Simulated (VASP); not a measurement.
Input of a VASP 6.6.1 run:

INCAR

```
SYSTEM = Ba8Zn3O11
PREC     = Accurate       ! precision mode
ENCUT    = 1000           ! plane-wave cutoff, eV
EDIFF    = 1E-6           ! SCF threshold, eV
ISMEAR   = -1             ! smearing method
SIGMA    = 0.293          ! smearing width, eV
LREAL    = Auto         
LASPH    = .True.         ! aspherical terms in the spheres
NELM     = 120            ! most SCF steps
ALGO     = Normal         ! electronic algorithm
ISIF     = 2              ! what is computed and relaxed
LWAVE    = .False.        ! write WAVECAR
LCHARG   = .False.        ! write CHGCAR
GGA      = PE             ! functional
NBANDS   = 108            ! bands
ISYM     = 0            
GGA_COMPAT= .False.
```

The input KPOINTS:

```
Automatic mesh
0
Gamma
  1 1 1
  0 0 0
```

POSCAR

```
Ba8Zn3O11
1.0
    7.5350960000     -0.0410920000      0.1399040000
   -0.0410920000      7.6639600000     -0.3067190000
    0.1399040000     -0.3067190000      7.2967150000
Ba O Zn
8 11 3
Direct
    0.3609861729      0.2006361429      0.7397935246
    0.6822376711      0.6672767110      0.7479370739
    0.8429837801      0.1454218442      0.5059037992
    0.4315526095      0.5793525545      0.0600727176
    0.0016452711      0.8205939581      0.1607714675
    0.6852274241      1.0361819084      0.9751998839
    0.0270315265      0.3497111529      0.9864420135
    0.3717882519      0.0351284218      0.2712883662
    0.5515435058      0.9787946492      0.5754257599
   -0.0735668209      0.8586373671      0.7711372429
    1.1178757871     -0.0010001183      0.5099892144
    0.1614237624      0.5664606692      0.3003520653
   -0.1493806276      0.5620850540      0.0319045095
    0.2612177559      0.5022099762      0.7022525798
    0.3859270087      0.9304673542      0.9196856783
    0.5970737263      0.5148262189      0.4283679684
    0.5629582073      0.2747889614     -0.0378081246
    0.9953725447      0.2626218583      0.2895698288
    0.6055921549      0.7523503140      0.1752670032
    0.1242664933      0.8356229811      0.6383195816
    0.7791486435      0.4645697261      0.2592797375
    0.3699408451      0.4957042906      0.4551242196
```

Potentials or basis: VASP PAW PBE potentials, release 64 (Ba_sv, O_h, Zn).

Launch:

```sh
$ cat potpaw_PBE.64/Ba_sv/POTCAR potpaw_PBE.64/O_h/POTCAR potpaw_PBE.64/Zn/POTCAR > POTCAR
$ mpirun -np 1 vasp_gam > vasp.out
```

Problem. Estimate the largest force.

Solution. 7.363 eV/Å.

Problem. Estimate the pressure.

Solution. 15.0 GPa.

Forces on the atoms (eV/Å):
```
Ba  -1.091 -1.593 -1.831
Ba  -0.614 -0.018 -2.452
Ba  -2.069 -0.445  3.550
Ba  -4.647 -2.700 -1.192
Ba   0.131 -0.531 -0.012
Ba   2.294 -3.836  0.100
Ba   3.171 -2.247 -1.644
Ba   0.168 -0.088  1.281
O    0.720  0.172 -0.874
O   -1.596  0.392  2.551
O    1.294  4.474 -5.155
O    0.984  0.953 -0.414
O   -1.552  1.210  0.017
O    0.014  0.922 -0.138
O   -1.168 -0.970  1.010
O    3.079 -1.188  0.475
O   -0.126  4.679  1.026
O   -0.304  0.660 -2.645
O    3.455  5.085  2.106
Zn   2.680 -6.067  3.197
Zn   0.088  0.213  0.307
Zn  -4.912  0.923  0.736
```

Caveat: the k points lie up to 0.86 Å⁻¹ apart, too coarse for converged energies, forces and pressures; the atoms stand as in a frame of molecular dynamics; so wide a smearing shifts energies and pressures.

Run time: the PBE single point behind this (22 atoms in its input) needed 4.1 min on one MPI rank of Intel Xeon Platinum 8375C (Ice Lake). The host was shared with other jobs.

Refining the calculation:

There is a fault in the input of the VASP run above. LREAL = Auto evaluates the projectors on a real-space grid. That approximation is meant to save time in large cells, and LREAL = .FALSE. avoids its error.

The run was repeated with this line in the INCAR, all else as before:

```
LREAL = .FALSE.
```

|  | first run | second run |
| --- | --- | --- |
| energy per atom, σ → 0 (eV) | -4.6525 | -4.6464 |
| pressure (GPa) | 15.01 | 15.79 |
| largest force on an atom (eV/Å) | 7.363 | 7.343 |

With the change the pressure rises by 0.78 GPa and the energy per atom rises by 0.0061 eV. As far as this setting goes, the second run's values are the better ones. The other settings and the input cell are as before, and weren't tested.

Both runs used VASP 6.6.1, the later one in a build with local bug fixes that don't change this comparison. The second took 175 s on one core of an Intel Xeon 6975P-C, on a shared host.
